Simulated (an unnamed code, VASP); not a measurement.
## TiAu (Au-Ti-Ti-Au stack, (111) layers): VASP beside the unnamed code

One calculation is typed for both programs; each brings its own data sets. How far apart do they land? The cell is taken from a series of runs on this material, whose earlier steps may have relaxed, scaled, displaced or heated it; both programs get it as it stands.

Calculated with the unnamed code; plane waves, with VASP 6.6.1 beside it; LDA.

## Step 1: The structure

The cell holds 4 atoms: 2 Au and 2 Ti. Cell: a = 2.917 Å, b = 2.917 Å, c = 38.118 Å, α = 90.0°, β = 90.0°, γ = 120.0°. It derives from TiAu. Vacuum lies along c.

## Step 2: VASP: zone-centre phonons, LDA

Second derivatives magnify differences that forces hide, and they need a tight electronic threshold.

Lines of VASP's logs that name or quote its potential files are left out.

Input file INCAR:

```
SYSTEM = TiAu
PREC = Accurate
ENCUT = 500
EDIFF = 1E-08
NELM = 120
ISMEAR = 1
SIGMA = 0.2
LREAL = .FALSE.
ALGO = Normal
GGA = CA
NBANDS = 29
LASPH = .TRUE.
LORBIT = 11
LWAVE = .FALSE.
LCHARG = .FALSE.
ISIF = 2
LDIPOL = .TRUE.
IDIPOL = 3
DIPOL = 0.5 0.5 0.238
LVHAR = .TRUE.
IBRION = 8
GGA_COMPAT = .FALSE.
NELMDL = -8
KPAR = 2
```

Input file POSCAR:

```
TiAu
1.0
    2.9172558984      0.0000028815      0.0000000000
   -1.4586304446      2.5264162766      0.0000000000
    0.0000000000      0.0000000000     38.1180212893
Au Ti
2 2
Direct
    0.0000000000      0.0000000000      0.1554389952
    0.0000000000      0.0000000000      0.3209501086
    0.3333333333      0.6666666667      0.2107614419
    0.6666666667      0.3333333333      0.2656276619
```

Input file KPOINTS:

```
Automatic mesh
0
Gamma
6 6 1
0 0 0
```

Potentials, in the order of the species: Au and Ti_sv (LDA family, release 64).

Run with:

```console
mpirun -np 2 vasp_std
```

Numbers of over 12 decimals in the logs are rounded to 6 here.

Log:

```text
[banner, memory and clock lines left out]
running    2 mpi-ranks, on    1 nodes
 distrk:  each k-point on    1 cores,    2 groups
 distr:  one band on    1 cores,    1 groups

 POSCAR found type information on POSCAR AuTi
 POSCAR found :  2 types and       4 ions
 LDA part: xc-table for (Slater(with rela. corr.)+CA(PZ))
 , standard interpolation
 POSCAR, INCAR and KPOINTS ok, starting setup
 FFT: planning ... GRIDC
 FFT: planning ... GRID_SOFT
 FFT: planning ... GRID
 WAVECAR not read
 entering main loop
       N       E                     dE             d eps       ncg     rms          rms(c)
DAV:   1     0.419444073984E+03    0.41944E+03   -0.21841E+04   478   0.134E+03
DAV:   2     0.159108062894E+02   -0.40353E+03   -0.38968E+03   502   0.366E+02
DAV:   3    -0.250941958852E+02   -0.41005E+02   -0.39637E+02   704   0.109E+02
DAV:   4    -0.298823710398E+02   -0.47882E+01   -0.47476E+01   597   0.310E+01
DAV:   5    -0.302855901350E+02   -0.40322E+00   -0.40314E+00   592   0.769E+00
DAV:   6    -0.302939902949E+02   -0.84002E-02   -0.83996E-02   527   0.133E+00
DAV:   7    -0.302945300952E+02   -0.53980E-03   -0.53980E-03   613   0.235E-01
DAV:   8    -0.302945356062E+02   -0.55110E-05   -0.55107E-05   543   0.307E-02    0.177E+01
DAV:   9    -0.275524909836E+02    0.27420E+01   -0.31722E+01   506   0.406E+01    0.132E+01
DAV:  10    -0.259875213048E+02    0.15650E+01   -0.16897E+01   553   0.278E+01    0.448E+00
DAV:  11    -0.259045231531E+02    0.82998E-01   -0.36262E+00   589   0.141E+01    0.373E+00
DAV:  12    -0.257371782603E+02    0.16734E+00   -0.97937E-01   592   0.767E+00    0.898E-01
DAV:  13    -0.257291109194E+02    0.80673E-02   -0.10276E-01   524   0.254E+00    0.302E-01
DAV:  14    -0.257299491205E+02   -0.83820E-03   -0.87349E-03   547   0.613E-01    0.113E-01
[...]
DAV:  24    -0.257303012122E+02   -0.36417E-05   -0.12579E-07   363   0.921E-04    0.364E-04
DAV:  25    -0.257303026197E+02   -0.14075E-05   -0.53383E-08   323   0.621E-04    0.102E-04
DAV:  26    -0.257303030001E+02   -0.38042E-06   -0.55393E-09   292   0.308E-04    0.617E-05
DAV:  27    -0.257303034370E+02   -0.43694E-06   -0.14107E-08   285   0.235E-04    0.421E-05
DAV:  28    -0.257303035238E+02   -0.86782E-07   -0.26101E-09   310   0.133E-04    0.180E-05
DAV:  29    -0.257303035662E+02   -0.42435E-07   -0.81880E-10   284   0.852E-05    0.178E-05
DAV:  30    -0.257303035765E+02   -0.10220E-07    0.14270E-11   261   0.638E-05    0.558E-06
DAV:  31    -0.257303035835E+02   -0.70695E-08   -0.74175E-10   279   0.566E-05
   1 F= -.25730304E+02 E0= -.25731455E+02  d E =0.345478E-02
 Linear response reoptimize wavefunctions to high precision
DAV:   1    -0.257303035849E+02   -0.14261E-08    0.14902E-10   271   0.326E-05
DAV:   2    -0.257303035849E+02    0.94587E-10    0.20452E-10   228   0.157E-05
 Linear response DOF=           4
 Linear response progress:
  Degree of freedom:   1/  4
       N       E                     dE             d eps       ncg     rms          rms(c)
RMM:   1    -0.271734254993E+00   -0.27173E+00   -0.23377E-01  2191   0.250E+00
RMM:   2    -0.271278857952E+00    0.45540E-03   -0.18550E-02  2260   0.589E-01    0.945E-02
RMM:   3    -0.270606171251E+00    0.67269E-03   -0.11720E-03  2265   0.162E-01    0.548E-02
RMM:   4    -0.270222381926E+00    0.38379E-03   -0.95328E-04  2454   0.119E-01    0.171E-02
RMM:   5    -0.270258974821E+00   -0.36593E-04   -0.12227E-04  2574   0.407E-02    0.853E-03
RMM:   6    -0.270233877956E+00    0.25097E-04   -0.41590E-05  2563   0.218E-02    0.107E-02
RMM:   7    -0.270229859388E+00    0.40186E-05   -0.85716E-06  2594   0.119E-02    0.251E-03
RMM:   8    -0.270224674537E+00    0.51849E-05   -0.25928E-06  2958   0.495E-03    0.881E-04
RMM:   9    -0.270223770066E+00    0.90447E-06   -0.22779E-07  2878   0.265E-03    0.485E-04
RMM:  10    -0.270221760867E+00    0.20092E-05   -0.20814E-08  2979   0.155E-03    0.241E-04
RMM:  11    -0.270221271509E+00    0.48936E-06   -0.61778E-08  3039   0.882E-04    0.108E-04
RMM:  12    -0.270221216109E+00    0.55400E-07    0.29282E-08  3038   0.525E-04    0.604E-05
RMM:  13    -0.270221180821E+00    0.35288E-07   -0.63767E-09  3045   0.328E-04    0.361E-05
RMM:  14    -0.270221176277E+00    0.45440E-08    0.68075E-09  3057   0.217E-04    0.124E-05
 first order change of Fermi-energy   0.13364E-03
 force on displaced ion       1 direction 1 :  -1.477   0.001   0.001
 Linear response progress:
  Degree of freedom:   2/  4
       N       E                     dE             d eps       ncg     rms          rms(c)
RMM:   1    -0.195796874044E+01   -0.19580E+01   -0.10010E+01  1099   0.980E+00
RMM:   2    -0.724172502942E+00    0.12338E+01   -0.25989E+00   759   0.322E+00    0.170E+00
RMM:   3    -0.391846701559E+01   -0.31943E+01   -0.21622E+00   930   0.634E+00    0.122E+01
RMM:   4    -0.457860259174E+00    0.34606E+01   -0.19269E+00   804   0.499E+00    0.120E+00
RMM:   5    -0.341852551794E+00    0.11601E+00   -0.98418E-02   713   0.132E+00    0.397E-01
RMM:   6    -0.340528596207E+00    0.13240E-02   -0.16760E-02   783   0.579E-01    0.850E-02
RMM:   7    -0.341036101861E+00   -0.50751E-03   -0.33248E-03   875   0.230E-01    0.930E-02
RMM:   8    -0.341222888693E+00   -0.18679E-03   -0.46706E-04   888   0.972E-02    0.794E-02
RMM:   9    -0.341360139211E+00   -0.13725E-03   -0.10757E-04   756   0.758E-02    0.389E-02
RMM:  10    -0.341487615712E+00   -0.12748E-03   -0.12623E-04   789   0.632E-02    0.163E-02
RMM:  11    -0.341484078748E+00    0.35370E-05    0.16693E-05   948   0.284E-02    0.748E-03
RMM:  12    -0.341546741411E+00   -0.62663E-04    0.18856E-04   782   0.218E-02    0.737E-03
RMM:  13    -0.341563650148E+00   -0.16909E-04    0.51897E-05   907   0.101E-02    0.391E-03
RMM:  14    -0.341639175101E+00   -0.75525E-04   -0.41610E-05   835   0.116E-02    0.547E-03
[...]
RMM:  30    -0.341705118411E+00    0.18350E-07    0.97089E-07   980   0.919E-05    0.145E-06
RMM:  31    -0.341705132936E+00   -0.14526E-07   -0.62781E-08   895   0.896E-05    0.752E-07
RMM:  32    -0.341705113460E+00    0.19477E-07    0.10011E-06   839   0.886E-05    0.133E-06
RMM:  33    -0.341705128597E+00   -0.15137E-07    0.58660E-07   719   0.881E-05    0.551E-07
RMM:  34    -0.341705120066E+00    0.85314E-08    0.77662E-07   796   0.885E-05    0.153E-06
RMM:  35    -0.341705128403E+00   -0.83374E-08    0.14953E-07   599   0.878E-05    0.566E-07
RMM:  36    -0.341705123156E+00    0.52471E-08    0.35895E-07   502   0.876E-05    0.114E-06
RMM:  37    -0.341705128199E+00   -0.50427E-08    0.82788E-08   567   0.878E-05    0.248E-07
 first order change of Fermi-energy   0.67652E+00
 force on displaced ion       1 direction 3 :  -0.000   0.000   8.687
 Linear response progress:
  Degree of freedom:   3/  4
       N       E                     dE             d eps       ncg     rms          rms(c)
RMM:   1    -0.549084228849E+00   -0.54908E+00    0.35958E+01  1161   0.112E+02
RMM:   2    -0.523923766095E+00    0.25160E-01   -0.34375E-01  2180   0.379E+00    0.265E-01
RMM:   3    -0.521572262466E+00    0.23515E-02   -0.20006E-02  2389   0.899E-01    0.121E-01
RMM:   4    -0.522173850012E+00   -0.60159E-03   -0.93414E-03  2898   0.402E-01    0.212E-02
RMM:   5    -0.522825277925E+00   -0.65143E-03   -0.13214E-03  3029   0.159E-01    0.467E-02
RMM:   6    -0.522985638634E+00   -0.16036E-03   -0.50376E-04  2790   0.817E-02    0.145E-02
RMM:   7    -0.523467062997E+00   -0.48142E-03   -0.10114E-04  2966   0.389E-02    0.429E-03
RMM:   8    -0.523624123538E+00   -0.15706E-03   -0.41759E-05  2977   0.215E-02    0.305E-03
RMM:   9    -0.523685023719E+00   -0.60900E-04    0.44790E-06  2890   0.124E-02    0.145E-03
RMM:  10    -0.523709605507E+00   -0.24582E-04    0.27471E-06  3088   0.691E-03    0.430E-04
RMM:  11    -0.523711577878E+00   -0.19724E-05    0.25449E-06  3129   0.386E-03    0.285E-04
RMM:  12    -0.523712529830E+00   -0.95195E-06    0.42511E-06  3081   0.228E-03    0.123E-04
RMM:  13    -0.523711370936E+00    0.11589E-05    0.57997E-07  3178   0.142E-03    0.915E-05
RMM:  14    -0.523711780991E+00   -0.41005E-06    0.28676E-06  3089   0.890E-04    0.673E-05
[...]
RMM:  19    -0.523712586973E+00    0.14632E-06   -0.70391E-07  3137   0.240E-04    0.401E-06
RMM:  20    -0.523712667435E+00   -0.80462E-07   -0.17028E-07  2960   0.216E-04    0.265E-06
RMM:  21    -0.523712656670E+00    0.10765E-07   -0.65149E-07  3143   0.198E-04    0.133E-06
RMM:  22    -0.523712634038E+00    0.22632E-07   -0.12297E-07  3015   0.185E-04    0.294E-06
RMM:  23    -0.523712638034E+00   -0.39957E-08   -0.46533E-07  2925   0.176E-04    0.363E-06
RMM:  24    -0.523712641541E+00   -0.35065E-08   -0.11217E-07  2831   0.170E-04    0.792E-06
RMM:  25    -0.523712656704E+00   -0.15163E-07   -0.33987E-07  2774   0.164E-04    0.721E-06
RMM:  26    -0.523712657109E+00   -0.40561E-09   -0.58482E-08  2546   0.159E-04    0.852E-06
 first order change of Fermi-energy   0.84699E-04
 force on displaced ion       3 direction 1 :  -3.263  -0.000  -0.001
 Linear response progress:
  Degree of freedom:   4/  4
       N       E                     dE             d eps       ncg     rms          rms(c)
RMM:   1    -0.979112702361E+00   -0.97911E+00    0.37770E+01   458   0.113E+02
RMM:   2    -0.944273045858E+00    0.34840E-01   -0.47375E-01   774   0.478E+00    0.176E+00
RMM:   3    -0.437185732381E+01   -0.34276E+01    0.47908E-01   851   0.648E+00    0.122E+01
[... 10 lines left out ...]
RMM:  14    -0.770652984828E+00   -0.98029E-04   -0.36599E-05   998   0.159E-02    0.155E-03
RMM:  15    -0.770677142462E+00   -0.24158E-04   -0.11696E-04   996   0.116E-02    0.126E-03
RMM:  16    -0.770711331423E+00   -0.34189E-04   -0.27857E-05   941   0.879E-03    0.128E-03
RMM:  17    -0.770721792380E+00   -0.10461E-04   -0.25788E-05   997   0.633E-03    0.149E-03
 first order change of Fermi-energy  -0.60621E+00
 force on displaced ion       3 direction 3 :  -0.000   0.000 -28.185
 Linear response finished
```

Parts of OUTCAR (step 2):

```text
ion  position               nearest neighbor table
   1  0.000  0.000  0.155-   3 2.70   3 2.70   3 2.70
   2  0.000  0.000  0.321-   4 2.70   4 2.70   4 2.70
   3  0.333  0.667  0.211-   4 2.69   4 2.69   4 2.69   1 2.70   1 2.70   1 2.70
   4  0.667  0.333  0.266-   3 2.69   3 2.69   3 2.69   2 2.70   2 2.70   2 2.70

  LATTYP: Found a hexagonal cell.
 ALAT       =     2.9172558984
 C/A-ratio  =    13.0663961671

 Subroutine GETGRP returns: Found 12 space group operations
 (whereof  6 operations were pure point group operations)

The static configuration has the point symmetry C_3v.
 The point group associated with its full space group is D_3d.

 Found      7 irreducible k-points:

   k-points           NKPTS =      7   k-points in BZ     NKDIM =      7   number of bands    NBANDS=     29

   dimension x,y,z NGX =    24 NGY =   24 NGZ =  280
   dimension x,y,z NGXF=    48 NGYF=   48 NGZF=  560

   ENCUT  =  500.0 eV  36.75 Ry    6.06 a.u.   5.32  5.32 69.50*2*pi/ulx,y,z

   NELECT =      46.0000    total number of electrons

 k-points in reciprocal lattice and weights: Automatic mesh
   0.00000000  0.00000000  0.00000000       0.028
   0.16666667 -0.00000000  0.00000000       0.167
   0.33333333  0.00000000  0.00000000       0.167
   0.50000000  0.00000000  0.00000000       0.083
   0.16666667  0.16666667  0.00000000       0.167
   0.33333333  0.16666667  0.00000000       0.333
   0.33333333  0.33333333  0.00000000       0.056

 dipolmoment           0.000000      0.000000     -0.000000 electrons x Angstroem

 average (electrostatic) potential at core
       1 -75.2257       2 -75.2257       3 -82.0367       4 -82.0367

  Total        0.5636324      0.5636324      0.0525667      0.0000000     -0.0000000      0.0000000
  in kB        3.2143746      3.2143746      0.2997858      0.0000000     -0.0000000      0.0000000
  external PRESSURE =       2.2428450 kB  Pullay stress =       0.0000000 kB

  energy-cutoff  :      500.00
  volume of cell :      280.94
      direct lattice vectors                 reciprocal lattice vectors
     2.917255898  0.000002881  0.000000000     0.342787697  0.197909020  0.000000000
    -1.458630445  2.526416277  0.000000000    -0.000000391  0.395817364  0.000000000
     0.000000000  0.000000000 38.118021289     0.000000000  0.000000000  0.026234310

 POSITION                                       TOTAL-FORCE (eV/Angst)
 -----------------------------------------------------------------------------------
      0.00000      0.00000      5.92503        -0.000000     -0.000000      0.017802
      0.00000      0.00000     12.23398         0.000000      0.000000     -0.017802
     -0.00000      1.68428      8.03381         0.000000      0.000000     -0.100283
      1.45863      0.84214     10.12520        -0.000000     -0.000000      0.100283
 -----------------------------------------------------------------------------------
    total drift:                                0.000000      0.000000     -0.000021

 Eigenvectors and eigenvalues of the dynamical matrix
 ----------------------------------------------------

   1 f  =   13.786389 THz    86.622438 2PiTHz  459.864445 cm-1    57.015899 meV
             X         Y         Z           dx          dy          dz
      0.000000  0.000000  5.925027    -0.000000    0.000000   -0.057747
      0.000000  0.000000 12.233983     0.000000   -0.000000   -0.057747
     -0.000002  1.684278  8.033809     0.000000   -0.000000    0.704745
      1.458627  0.842141 10.125201    -0.000000    0.000000    0.704745

   2 f  =   10.024508 THz    62.985842 2PiTHz  334.381598 cm-1    41.458016 meV
             X         Y         Z           dx          dy          dz
      0.000000  0.000000  5.925027     0.000000   -0.000000    0.084383
      0.000000  0.000000 12.233983    -0.000000    0.000000   -0.084383
     -0.000002  1.684278  8.033809    -0.000000    0.000000   -0.702054
      1.458627  0.842141 10.125201     0.000000   -0.000000    0.702054

   3 f  =    5.171917 THz    32.496112 2PiTHz  172.516575 cm-1    21.389320 meV
             X         Y         Z           dx          dy          dz
      0.000000  0.000000  5.925027    -0.083398   -0.076671   -0.000000
      0.000000  0.000000 12.233983     0.083398    0.076671    0.000000
     -0.000002  1.684278  8.033809     0.513829    0.472383    0.000000
      1.458627  0.842141 10.125201    -0.513829   -0.472383    0.000000

   4 f  =    5.171917 THz    32.496112 2PiTHz  172.516575 cm-1    21.389320 meV
             X         Y         Z           dx          dy          dz
      0.000000  0.000000  5.925027     0.076671   -0.083398    0.000000
      0.000000  0.000000 12.233983    -0.076671    0.083398   -0.000000
     -0.000002  1.684278  8.033809    -0.472383    0.513829    0.000000
      1.458627  0.842141 10.125201     0.472383   -0.513829   -0.000000

   5 f  =    2.997311 THz    18.832660 2PiTHz   99.979533 cm-1    12.395877 meV
             X         Y         Z           dx          dy          dz
      0.000000  0.000000  5.925027     0.231030    0.212390   -0.000000
      0.000000  0.000000 12.233983     0.231030    0.212390    0.000000
     -0.000002  1.684278  8.033809    -0.466483   -0.428846   -0.000000
      1.458627  0.842141 10.125201    -0.466483   -0.428846    0.000000

   6 f  =    2.997311 THz    18.832660 2PiTHz   99.979533 cm-1    12.395877 meV
             X         Y         Z           dx          dy          dz
      0.000000  0.000000  5.925027    -0.212390    0.231030   -0.000000
      0.000000  0.000000 12.233983    -0.212390    0.231030    0.000000
     -0.000002  1.684278  8.033809     0.428846   -0.466483    0.000000
      1.458627  0.842141 10.125201     0.428846   -0.466483    0.000000

   7 f  =    2.301499 THz    14.460742 2PiTHz   76.769728 cm-1     9.518229 meV
             X         Y         Z           dx          dy          dz
      0.000000  0.000000  5.925027    -0.000000   -0.000000   -0.702054
      0.000000  0.000000 12.233983    -0.000000   -0.000000    0.702054
     -0.000002  1.684278  8.033809     0.000000    0.000000   -0.084383
      1.458627  0.842141 10.125201     0.000000    0.000000    0.084383

   8 f  =    1.114153 THz     7.000430 2PiTHz   37.164142 cm-1     4.607764 meV
             X         Y         Z           dx          dy          dz
      0.000000  0.000000  5.925027     0.513843    0.472368    0.000000
      0.000000  0.000000 12.233983    -0.513843   -0.472368   -0.000000
     -0.000002  1.684278  8.033809     0.083400    0.076669    0.000000
      1.458627  0.842141 10.125201    -0.083400   -0.076669   -0.000000

   9 f  =    1.114153 THz     7.000430 2PiTHz   37.164142 cm-1     4.607764 meV
             X         Y         Z           dx          dy          dz
      0.000000  0.000000  5.925027    -0.472368    0.513843    0.000000
      0.000000  0.000000 12.233983     0.472368   -0.513843   -0.000000
     -0.000002  1.684278  8.033809    -0.076669    0.083400    0.000000
      1.458627  0.842141 10.125201     0.076669   -0.083400   -0.000000

  10 f/i=    0.005347 THz     0.033599 2PiTHz    0.178370 cm-1     0.022115 meV
             X         Y         Z           dx          dy          dz
      0.000000  0.000000  5.925027    -0.514237    0.370237   -0.000000
      0.000000  0.000000 12.233983    -0.514237    0.370237    0.000000
     -0.000002  1.684278  8.033809    -0.254681    0.183363   -0.000000
      1.458627  0.842141 10.125201    -0.254681    0.183363    0.000000

  11 f/i=    0.005347 THz     0.033599 2PiTHz    0.178370 cm-1     0.022115 meV
             X         Y         Z           dx          dy          dz
      0.000000  0.000000  5.925027    -0.370237   -0.514237    0.000000
      0.000000  0.000000 12.233983    -0.370237   -0.514237   -0.000000
     -0.000002  1.684278  8.033809    -0.183363   -0.254681    0.000000
      1.458627  0.842141 10.125201    -0.183363   -0.254681   -0.000000

  12 f/i=    5.447488 THz    34.227575 2PiTHz  181.708634 cm-1    22.528989 meV
             X         Y         Z           dx          dy          dz
      0.000000  0.000000  5.925027     0.000000   -0.000000    0.704745
      0.000000  0.000000 12.233983     0.000000    0.000000    0.704745
     -0.000002  1.684278  8.033809    -0.000000   -0.000000    0.057747
      1.458627  0.842141 10.125201    -0.000000    0.000000    0.057747

 ELASTIC MODULI CONTR FROM IONIC RELAXATION (kBar)
 Direction    XX          YY          ZZ          XY          YZ          ZX
 --------------------------------------------------------------------------------
 XX        -124.3455      1.8185     -9.0107     -0.0000     57.3426     -0.0002
 YY           1.8185   -124.3455     -9.0107     -0.0000    -57.3426      0.0002
 ZZ          -9.0107     -9.0107   -153.0107     -0.0000     -0.0000      0.0000
 XY          -0.0000     -0.0000     -0.0000    -63.0820      0.0002     64.9197
 YZ          57.3426    -57.3426     -0.0000      0.0002    -60.1576     -0.0000
 ZX          -0.0002      0.0002      0.0000     64.9197     -0.0000    -66.8857
 --------------------------------------------------------------------------------

 vacuum level on the upper side and lower side of the slab         3.290         3.290
```

Energies printed during the response cycles are not total energies of the cell.

## Rerun: the dipole correction in a response run

The input of VASP's phonon run in step 2 combines linear response (IBRION = 8) with the dipole correction (LDIPOL). VASP doesn't warn of that, but in this version the combination can spoil the modes that move atoms along the normal. The modes show it: a free slab can be moved in any direction at no cost, so three of them must be zero, yet only two lie within 10 cm⁻¹ of zero.

The rerun leaves the dipole correction out. Changes to INCAR:

```diff
-LDIPOL = .TRUE.
-IDIPOL = 3
-DIPOL = 0.5 0.5 0.238
-LVHAR = .TRUE.
```

VASP rounds the bands to 30 for these ranks. Before and after:

| run | LDIPOL |
| --- | --- |
| first run | on |
| rerun | off |
| finite displacements | on |

The modes in cm⁻¹, with imaginary ones negative and each column sorted, so that a row need not be the same vibration throughout:

| no. | first run | rerun | finite displacements |
| --- | --- | --- | --- |
| 1 | -181.7 | -0.2 | -0.2 |
| 2 | -0.2 | -0.2 | -0.1 |
| 3 | -0.2 | -0.1 | -0.1 |
| 4 | 37.2 | 37.2 | 37.2 |
| 5 | 37.2 | 37.2 | 37.2 |
| 6 | 76.8 | 76.6 | 76.6 |
| 7 | 100.0 | 100.0 | 99.8 |
| 8 | 100.0 | 100.0 | 99.8 |
| 9 | 172.5 | 172.5 | 173.6 |
| 10 | 172.5 | 172.5 | 173.6 |
| 11 | 334.4 | 203.8 | 200.8 |
| 12 | 459.9 | 334.3 | 334.3 |

Finite displacements (IBRION = 6) are an independent check, and do work with the dipole correction. Row by row, the rerun and that check differ by at most 3.0 cm⁻¹. The first run was on 2 MPI ranks of Intel Xeon Platinum 8488C (Sapphire Rapids), shared host. The new runs used another build of VASP 6.6.1, on 4 MPI ranks of AMD EPYC (Zen 4) in a virtual machine, shared host.

Row by row, the first run and the rerun differ most at no. 1 (-181.7 against -0.2 cm⁻¹), no. 11 (334.4 against 203.8 cm⁻¹) and no. 12 (459.9 against 334.3 cm⁻¹). These values supersede the first ones. Other numbers and conclusions above still rest on the first settings, and may be off too.

[end of part 1 of 2]

[Lines on the potential files, build, host, timing and source positions are cut from VASP's logs without a mark.]

[Logs are printed without paths, hosts, clocks, repeated set-up lines and the standing remarks that a program may print on its own settings, such as how far it seeks lower states.]

[Hosts, paths, dates, database ids (printed as entryN), source tags and the programs' standing remarks are cut or masked in the printed files.]

[VASP runs that did not converge can be left out without a line of their own.]
